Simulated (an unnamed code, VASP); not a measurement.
# WS2 (Tungstenite) in two plane-wave programs, part 2 of 2

Wanted: the spread between two codes on one cell, functional and k mesh. The cell is taken from a series of runs on this material, whose earlier steps may have relaxed, scaled, displaced or heated it; both programs get it as it stands.

VASP 6.6.1 and the unnamed code.

So far: Set-up; VASP: G0W0 gap, PBE.

**3. The unnamed code: G0W0 gap, PBE**

Level of this step: the unnamed code beside VASP: G0W0 on Kohn-Sham DFT, plane waves, PBE (unnamed code).

The unnamed code runs on its default PAW (the set named soft_2) files.

The same cell, functional and mesh now go to the unnamed code, which takes its cutoff from its data sets.

input.yaml reads:

```yaml
crystal:
  lattice:
    - [3.1537707027, 0.0, 0.0]
    - [-1.5768853514, 2.7312455463, 0.0]
    - [0.0, 0.0, 12.1446516348]
  atoms:
    - { symbol: W, position: [0.3333333333, 0.6666666667, 0.25] }
    - { symbol: W, position: [0.6666666667, 0.3333333333, 0.75] }
    - { symbol: S, position: [0.3333333333, 0.6666666667, 0.6203178363] }
    - { symbol: S, position: [0.6666666667, 0.3333333333, 0.1203178363] }
    - { symbol: S, position: [0.3333333333, 0.6666666667, 0.8796821637] }
    - { symbol: S, position: [0.6666666667, 0.3333333333, 0.3796821637] }
kpoints:
  mp_grid: { grid: [6, 6, 2] }
hamiltonian:
  xc: pbe
scf:
  occupations: { method: fixed }
gw:
  n_empty_bands: 385
  ecut_chi: 138
  qp_bands: [v2, c2]
  qp_kpoints: band_edges
  screening: { model: contour_deformation }
```

The run is started by

```bash
$ dft run input.yaml --threads 3 --pin off --max-ram 64512MiB --backend cuda --devices 1 --max-vram 24GiB --events-out ev --progress --plain --runs-dir out
```

Numbers of over 12 decimals in the logs are rounded to 6 here.

The log of the run:

```text
GPUs: using 1 of 1 available (devices: 1).
Engine: dft, x86_64-unknown-linux-gnu
Pseudopotentials: kind: paw
Pseudopotential: W, paw, valence charge 14, recommended cutoff 420 eV (normal), W.paw
Pseudopotential: S, paw, valence charge 6, recommended cutoff 420 eV (normal), S.paw
Functional definition: PBE
  parameter kappa = 0.804
  parameter beta = 0.066725
  exchange = pbe_x(kappa = kappa, mu = beta*pi^2/3)
  correlation = pbe_c(beta = beta)
device memory: the entry about to start is reckoned to put 1.0 GiB on a device that reports 78.0 GiB free (of which the cap on the GPU budget leaves the run 24.0 GiB)
GPU FFT provider: cuFFT
GPU libraries: cuBLAS 13.8.2, cuFFT 12.4.0, cuSOLVER 12.3.4
Crystal: 6 atoms, lattice volume = 104.611 Å³
Basis set: ecut = 420 eV, 2033 PW (Γ)
Bands: 32, of which v1, the nominal top of the filled ones, is band 26 counted from 1 (25 counted from 0)
Symmetry: 24 space group operations
Space group: P63/mmc (ITA 194), of the structure as read, at distance tolerance 4.7e-5 Å
k-points: 14 of 72
Non-local potential: W, projectors of the file, l = 0: 3, l = 1: 2, l = 2: 2, l = 3: 1
Non-local potential: S, projectors of the file, l = 0: 2, l = 1: 2, l = 2: 2
PAW form: soft (Blöchl's): semilocal exchange-correlation on the pseudo side does not see the compensation charge
PAW one-centre angular grid: W, 590 points (default); XC on 64 Gauss nodes
PAW one-centre angular grid: S, 110 points (default); XC on 64 Gauss nodes
Initial density: superposition of atomic densities (neutral atoms: chi_scale 0, normalization atom), corrected by the library's trained network
Initial wavefunctions: pseudopotential atomic-orbital guess
GPU buffer pool allocated for 51840 grid points (all kernels)
GPU transforms: local potential and band sums: pruned to the plane-wave sphere, on 24×24×81
Functional: x = pbe(κ = 0.804, μ = 0.219515), c = pbe(β = 0.066725)
SCF iter   1: F=—  HF=-24382.695618 eV  |F-HF|=—  |Δ(HF+E_count)|=         —  Δρ=5.18e-3  dr2=1.09e-2  ethr=1.77e-3  ⟨swp⟩=5.0  Hψ=1825  notcnv=0  defer=35
preconditioner: auto → Resta (q_TF=auto, 2.428 Å⁻¹)  ε∞=7.6  [insulator: Δε(μ)=0.890 eV  Ē_g=8.455 eV  n_scr=26 (ndim 8)  ℏωp=21.8 eV  f_vac=0.012  ε∞_Penn≈7.6]
SCF iter   2: F=—  HF=-24382.701118 eV  |F-HF|=—  |Δ(HF+E_count)|=   5.50e-3  Δρ=2.86e-3  dr2=2.53e-3  ethr=2.09e-5  ⟨swp⟩=2.0  Hψ=739  notcnv=0  defer=54
SCF iter   3: F=—  HF=-24382.705449 eV  |F-HF|=—  |Δ(HF+E_count)|=   4.33e-3  Δρ=7.97e-4  dr2=3.98e-4  ethr=4.87e-6  ⟨swp⟩=2.0  Hψ=676  notcnv=0  defer=54
SCF iter   4: F=—  HF=-24382.705708 eV  |F-HF|=—  |Δ(HF+E_count)|=   2.59e-4  Δρ=9.95e-5  dr2=1.85e-5  ethr=7.66e-7  ⟨swp⟩=2.0  Hψ=657  notcnv=0  defer=50
SCF iter   5: F=—  HF=-24382.705713 eV  |F-HF|=—  |Δ(HF+E_count)|=   5.83e-6  Δρ=3.27e-5  dr2=1.24e-6  ethr=3.56e-8  ⟨swp⟩=2.0  Hψ=636  notcnv=0  defer=16
SCF iter   6: F=-24382.705714 eV  HF=-24382.705714 eV  |F-HF|=6.60e-8  |Δ(HF+E_count)|=   7.03e-7  Δρ=8.87e-6  dr2=9.65e-8  ethr=1.92e-10  ⟨swp⟩=5.2  Hψ=1816  notcnv=0
SCF 1 converged in 6 iterations: F = -24382.705714 eV  dr2 = 9.65e-8
  greatest PAW one-centre occupation: 1.000 electrons in one spin orbital (limit 2), on the W atom at site 1 (counted from 0), in its partial waves of l = 0
device memory: the entry about to start is reckoned to put 1.1 GiB (of the 1.2 GiB reckoned in all, the device holds 0.1 GiB already) on a device that reports 76.7 GiB free (of which the cap on the GPU budget leaves the run 23.9 GiB)
NSCF: frozen V_eff on 14 k-points, pencils in batches of 32, up to order 128
the band table was solved once the SCF had ended and its energy, with any forces and stress, was formed, with the checks that follow a solve (1784 applications of the Hamiltonian). They found nothing against the state; the energy, forces and stress were not computed again (output.eigenvalues in the input reference)
device memory: the entry about to start is reckoned to put 4.6 GiB on a device that reports 71.1 GiB free (of which the cap on the GPU budget leaves the run 24.0 GiB)
NSCF: frozen V_eff on 14 k-points
G₀W₀ screening: q 1/14
[... further progress lines ...]
SCF converged after 6 iterations
Free energy (F): -24382.705714 eV
Harris-Foulkes:  -24382.705714 eV  (|F-HF|=6.60e-8)
Internal energy: -24382.705714 eV  (E = F + TS)
E sigma→0 (E₀):  -24382.705714 eV
Fermi energy:    12.066397 eV
--- Per-component energies (eV) ---
  E_band       = -357.374131
  E_kinetic    = 1334.667724
  E_local      = -3361.962081  (includes V_loc(G=0)·N_el)
  E_nonlocal   = 114.829478
  E_hartree    = 1328.364888
  E_xc         = -925.248353
  E_vxc        = -831.364348  (∫ρ·V_xc dr)
  E_paw        = -19526.341096  (= ΣΔE_a)
  E_vpaw       = -270.274024  (= ΣTr[D̂ρ^β])
  E_aug_tail   = -0.000123  (compensation charges beyond the density's cutoff)
  E_ewald      = -3347.016151
  E_smearing   = -0.000000  (= −TS)
  E_closure    = -0.000000  (closes the sum)
  Σ components = -24382.705714   (vs F -24382.705714, Δ=0.00e0)
--- Band table (eV; the first three rows and the last of 14) ---
  k-point 0: bands = [... 22 lower, 9.8484, 10.6447, 10.7691, 12.0664, 14.3188, 14.3188, 14.3318, 14.3318, ... 2 higher]
  k-point 1: bands = [... 22 lower, 9.8144, 9.8144, 11.7571, 11.7571, 14.3054, 14.3054, 14.3054, 14.3054, ... 2 higher]
  k-point 2: bands = [... 22 lower, 9.6961, 10.6126, 10.7479, 11.1693, 13.5866, 13.9826, 14.1776, 14.2691, ... 2 higher]
  k-point 13: bands = [... 22 lower, 8.8951, 8.8951, 11.3616, 11.3616, 13.3293, 13.3293, 14.5674, 14.5674, ... 2 higher]
--- G₀W₀: contour deformation, 7 samples at zero and on the imaginary axis and 1 off it, 72 q-points, 385 empty bands' worth ---
  eigenvalues of the whole cell's RPA ε∞ on this k-mesh (on a slab, of 1 + 4πα/V) = 6.3930, 14.2023, 14.2023; static W/v taken at q = 0 is 0.074955
  bands read: the sum over 411 bands ends inside a degenerate multiplet in 7 slots, whose members it reads at an even weight; the widest, k=1: bands 409 to 412 (counted from 1) at 3/4 each
  gw.qp_kpoints: band_edges: 10 of 14 stored k-points solved, in 1 pass; an edge of the gap read off the rows below is read off those points alone
    valence top: of the k-points left out ik 6 came nearest to being solved in a further pass, in band 26 (counted from 1, as in the quasiparticle table): it holds the edge there only if its correction is more favourable than any solved in that band by at least 1.563 eV; those differ by 0.073 eV
    conduction bottom: of the k-points left out ik 4 came nearest to being solved in a further pass, in band 27 (counted from 1, as in the quasiparticle table): it holds the edge there only if its correction is more favourable than any solved in that band by at least 0.705 eV; those differ by 0.152 eV
    ik  band        ε_KS         Σx   Σc(E_QP)       V_xc       Z   E_QP_lin       E_QP  E_QP is
     0    25     10.7691   -18.3835     1.0113   -17.0902  0.7503    10.4858    10.4870  root
     0    26     12.0664   -19.5185     0.4359   -18.8677  0.7569    11.8510    11.8514  root
     0    27     14.3188   -13.7910    -4.3379   -18.4397  0.7578    14.6311    14.6295  root
     0    28     14.3188   -13.7910    -4.3379   -18.4397  0.7578    14.6311    14.6295  root
     1    25     11.7571   -19.2577     0.7153   -18.2855  0.7574    11.4996    11.5002  root
     1    26     11.7571   -19.2577     0.7153   -18.2855  0.7574    11.4996    11.5002  root
     1    27     14.3054   -13.7493    -4.2993   -18.3472  0.7569    14.6055    14.6041  root
     1    28     14.3054   -13.7493    -4.2993   -18.3472  0.7569    14.6055    14.6041  root
     2    25     10.7479   -18.9179     1.0793   -17.5693  0.7505    10.4775    10.4786  root
     2    26     11.1693   -19.1468     0.8746   -18.0202  0.7544    10.9165    10.9173  root
     2    27     13.5866   -13.4215    -3.9929   -17.6016  0.7597    13.7743    13.7738  root
     2    28     13.9826   -14.0744    -4.0415   -18.3458  0.7513    14.2134    14.2125  root
     3    25     11.1195   -19.2190     0.9912   -17.9594  0.7541    10.8501    10.8510  root
     3    26     11.1195   -19.2190     0.9912   -17.9594  0.7541    10.8501    10.8510  root
     3    27     13.8812   -13.7436    -4.1271   -18.0878  0.7564    14.0990    14.0983  root
     3    28     13.8812   -13.7436    -4.1271   -18.0878  0.7564    14.0990    14.0983  root
     8    25     10.4751   -19.5522     1.2783   -17.9996  0.7483    10.1995    10.2008  root
     8    26     10.5162   -19.5881     1.2377   -18.0880  0.7478    10.2526    10.2538  root
     8    27     12.9589   -13.0792    -3.7698   -17.0077  0.7679    13.1179    13.1176  root
     8    28     13.8767   -14.2464    -4.2509   -18.7448  0.7529    14.1252    14.1242  root
     9    25     10.5016   -19.5770     1.2556   -18.0528  0.7482    10.2318    10.2331  root
     9    26     10.5016   -19.5770     1.2556   -18.0528  0.7482    10.2318    10.2331  root
     9    27     13.3819   -13.5999    -3.9741   -17.7752  0.7634    13.5837    13.5832  root
     9    28     13.3819   -13.5999    -3.9741   -17.7752  0.7634    13.5837    13.5832  root
[...]
12    25     11.2569   -18.6333     0.5862   -17.7898  0.7597    10.9988    10.9995  root
    12    26     11.4982   -19.1771     0.4780   -18.4710  0.7595    11.2696    11.2702  root
    12    27     13.3291   -15.7491    -3.9402   -19.9282  0.7576    13.5687    13.5680  root
    12    28     13.3291   -15.7491    -3.9402   -19.9282  0.7576    13.5687    13.5680  root
    13    25     11.3616   -18.8244     0.5271   -18.0533  0.7598    11.1171    11.1177  root
    13    26     11.3616   -18.8244     0.5271   -18.0533  0.7598    11.1171    11.1177  root
    13    27     13.3293   -15.7558    -3.9401   -19.9348  0.7575    13.5690    13.5683  root
    13    28     13.3293   -15.7558    -3.9401   -19.9348  0.7575    13.5690    13.5683  root
```

Elapsed: 16 s, on 1 × NVIDIA H100 80GB HBM3 (shared by up to 3 runs) with 3 threads of AMD EPYC 7R13 (Zen 3), shared host; peak memory 1.6 GiB.

**4. Comparison**

Known differences besides the potentials themselves: fixed occupations in the unnamed code, narrow Gaussian smearing in VASP; the cutoff is 420 eV in the unnamed code and 340 eV in VASP; the unnamed code integrates over frequency by contour deformation, VASP on a grid of NOMEGA points; the unnamed code's G0W0 levels solve the quasiparticle equation, VASP's are linearised. Total energies have different zeros and are not compared.

Compared:

| quantity | unnamed code | VASP | difference |
| --- | --- | --- | --- |
| G0W0 gap on the mesh (eV) | 1.27 | 1.36 | -0.09 |
| Kohn-Sham gap under it (eV) | 0.89 | 0.89 | 0.00 |

VASP's log warns that its frequency grid doesn't suit quasiparticle energies on this mesh.

**5. Results**

| Quantity | Value |
| --- | --- |
| difference in G0W0 gap on the mesh (G0W0 gap, PBE) | -0.091 eV |

The difference in G0W0 gap on the mesh is -0.091 eV (G0W0 gap, PBE). How closely two codes agree says nothing of how well the functional describes the real material.

**A fault in the set-up: too few frequencies**

The run discussed here is from an earlier part, so its input isn't shown above.

One thing was left open. The log of VASP's G0W0 run says:

```text
 -----------------------------------------------------------------------------
|                                                                             |
|           W    W    AA    RRRRR   N    N  II  N    N   GGGG   !!!           |
|           W    W   A  A   R    R  NN   N  II  NN   N  G    G  !!!           |
|           W    W  A    A  R    R  N N  N  II  N N  N  G       !!!           |
|           W WW W  AAAAAA  RRRRR   N  N N  II  N  N N  G  GGG   !            |
|           WW  WW  A    A  R   R   N   NN  II  N   NN  G    G                |
|           W    W  A    A  R    R  N    N  II  N    N   GGGG   !!!           |
|                                                                             |
|     Automatic setting of frequency mesh for GW failed. Frequency mesh       |
|     properly not suitable for determining QP energies. Consider             |
|     increasing number of kpoints.                                           |
|                                                                             |
 -----------------------------------------------------------------------------
```

With NOMEGA = 64 and the range left to VASP, the grid reaches 227 eV, and near 10 eV its points lie 0.72 eV apart. Its first step, 0.82 eV, is too large beside a starting gap of 0.89 eV. The warning suggests more k points, but the grid itself can be refined on the same mesh. Unless CSHIFT is set, fewer frequencies also mean a wider broadening of the response, and a wide broadening shifts the quasiparticle levels.

The rerun takes more frequencies, sets the end of the grid's dense part (OMEGAMAX), and fixes CSHIFT so that grid and broadening can be tested one at a time. After a fresh ground state and empty bands, the GW step runs with these changes:

```diff
-NOMEGA = 64
+NOMEGA = 384
+MAXMEM = 1400
+OMEGAMAX = 30
+CSHIFT = 0.2
```

MAXMEM only caps each rank's memory. Started by `mpirun -np 16 vasp_std`, it gives these band edges in OUTCAR:

```text
 k-point   1 :       0.0000    0.0000    0.0000
  band No.  KS-energies  QP-energies   sigma(KS)   V_xc(KS)     V^pw_x(r,r')   Z            occupation Imag(sigma)
    ...
     26       8.1213       7.9389     -15.4943     -15.2537     -15.9139       0.7580       2.0000       0.0043
    ...
 k-point   5 :       0.1667    0.1667    0.0000
  band No.  KS-energies  QP-energies   sigma(KS)   V_xc(KS)     V^pw_x(r,r')   Z            occupation Imag(sigma)
    ...
     27       9.0134       9.2023     -13.6993     -13.9451     -10.0187       0.7688       0.0000      -0.0431
```

All runs of the test:

| run | NOMEGA | OMEGAMAX (eV) | CSHIFT (eV) | spacing near 10 eV (eV) | grid warning | gap (eV) |
| --- | --- | --- | --- | --- | --- | --- |
| first run | 64 | default | default | 0.72 | yes | 1.357 |
| the same again | 64 | default | default | 0.72 | yes | 1.357 |
| test | 192 | 30 | 0.4 | 0.30 | no | 1.275 |
| test | 192 | 30 | 0.2 | 0.30 | no | 1.266 |
| rerun | 384 | 30 | 0.2 | 0.15 | no | 1.263 |

Doubling the grid from 192 to 384 points moves the gap by 3 meV, and the warning is gone. Halving the broadening from 0.4 to 0.2 eV moves it by 9 meV. So the frequency integration is now good to about 0.02 eV. The first run was on 8 MPI ranks of Intel Xeon Platinum 8259CL at 2.50GHz (Skylake/Cascade Lake), shared host. The new runs used another build of VASP 6.6.1, on 16 MPI ranks of AMD EPYC (Zen 4) in a virtual machine, shared host.

The quasiparticle gap on this mesh is 1.26 eV, not 1.36 eV: the first grid put it 0.09 eV (7 %) too high. The GW correction to the starting gap is +0.37 eV in place of +0.46 eV. Any other number that rests on VASP's first quasiparticle levels is still that of the coarse grid. Convergence in the bands, the response cutoff and the k mesh is a separate matter, which this test doesn't settle.

Beside the unnamed code, whose run is unchanged:

| quantity (eV) | unnamed code | VASP, first | VASP, rerun | difference, first | difference, rerun |
| --- | --- | --- | --- | --- | --- |
| G0W0 gap | 1.27 | 1.36 | 1.26 | -0.09 | 0.00 |

The two programs' G0W0 gaps were 0.09 eV apart, and now agree to 0.01 eV. Most of the first difference came from VASP's frequency grid.

[Lines on the potential files, build, host, timing and source positions are cut from VASP's logs without a mark.]

[Logs are printed without paths, hosts, clocks, repeated set-up lines and the standing remarks that a program may print on its own settings, such as how far it seeks lower states.]

[Hosts, paths, dates, database ids (printed as entryN), source tags and the programs' standing remarks are cut or masked in the printed files.]
